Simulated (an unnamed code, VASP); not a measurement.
**MgO2 in VASP and in the unnamed code**

The input INCAR:

```
SYSTEM = MgO2
PREC = Accurate
ENCUT = 600
EDIFF = 1E-6
ISMEAR = 1
SIGMA = 0.5
LREAL = .FALSE.
LASPH = .TRUE.
NELM = 120
ALGO = Normal
ISIF = 2
LWAVE = .FALSE.
LCHARG = .FALSE.
GGA = PS
NBANDS = 18
GGA_COMPAT = .FALSE.
```

Contents of KPOINTS:

```
regular mesh
0
G
  6 6 6
  0 0 0
```

POSCAR

```
MgO2
1.0
    1.5784791300      0.9113353506      3.4618981106
   -1.5784791300      0.9113353506      3.4618981106
    0.0000000000     -1.8226707012      3.4618981106
Mg O
1 2
Direct
    0.0000000000      0.0000000000      0.0000000000
    0.4291159763      0.4291159763      0.4291159763
    0.5708840237      0.5708840237      0.5708840237
```

Input for the unnamed code:

```yaml
crystal:
  lattice:
    - [1.57847913, 0.9113353506, 3.4618981106]
    - [-1.57847913, 0.9113353506, 3.4618981106]
    - [0.0, -1.8226707012, 3.4618981106]
  atoms:
    - { symbol: Mg, position: [0.0, 0.0, 0.0] }
    - { symbol: O, position: [0.4291159763, 0.4291159763, 0.4291159763] }
    - { symbol: O, position: [0.5708840237, 0.5708840237, 0.5708840237] }
kpoints:
  mp_grid: { grid: [6, 6, 6] }
hamiltonian:
  xc: pbesol
scf:
  occupations: { method: methfessel_paxton, width: 0.5 }
  n_extra_bands: 4
output:
  forces: true
  stress: true
  eigenvalues: true
```

Alike in both runs: task single point; functional PBEsol; k mesh 6 × 6 × 6; occupations methfessel-paxton of order 1, width 0.5 eV; no spin polarisation.

```csv
,VASP,unnamed code
version,VASP 6.6.1,unnamed code
potentials or method,"VASP PAW PBE potentials, release 64 (Mg_sv, O)",plane waves
plane-wave cutoff (eV),600,420
valence electrons in the cell,22,22
```

|  | VASP | unnamed code | unnamed code less VASP |
| --- | --- | --- | --- |
| rms of the force components (eV/Å) | 0.022 | 0.047 | +0.0248 |

VASP's potentials were made for PBE, not for PBEsol. Atom by atom the forces differ by 0.069 eV/Å (rms over components).

Noted on VASP's run: the cutoff is short for stress, so the pressure is rough.

Checking the settings:

A setting needs another look in the VASP run above. ENCUT = 600 eV leaves little margin over the default cutoff (ENMAX) of the Mg_sv potential. An incomplete basis shows most in the stress, where it acts as a false pressure (Pulay stress), and so also in a relaxed cell. The usual choice for stresses is about 1.3 times the largest ENMAX.

So the calculation was run again with this line in the INCAR, all else as before:

```
ENCUT = 650
```

|  | first run | second run |
| --- | --- | --- |
| pressure (GPa) | 0.52 | 0.23 |
| largest force on an atom (eV/Å) | 0.046 | 0.037 |

With the change the pressure falls by 0.29 GPa. As far as this setting goes, the second run's values are the better ones. The other settings and the input cell are as before, and weren't tested.

Both runs used VASP 6.6.1, the later one in a build with local bug fixes that don't change this comparison.

Launch commands:

- VASP: `mpirun -np 1 vasp_std > vasp.out`
- unnamed code: `dft run input.yaml --threads 4 --pin off --max-ram 4608MiB --backend cpu --events-out ev --progress --plain --runs-dir out`
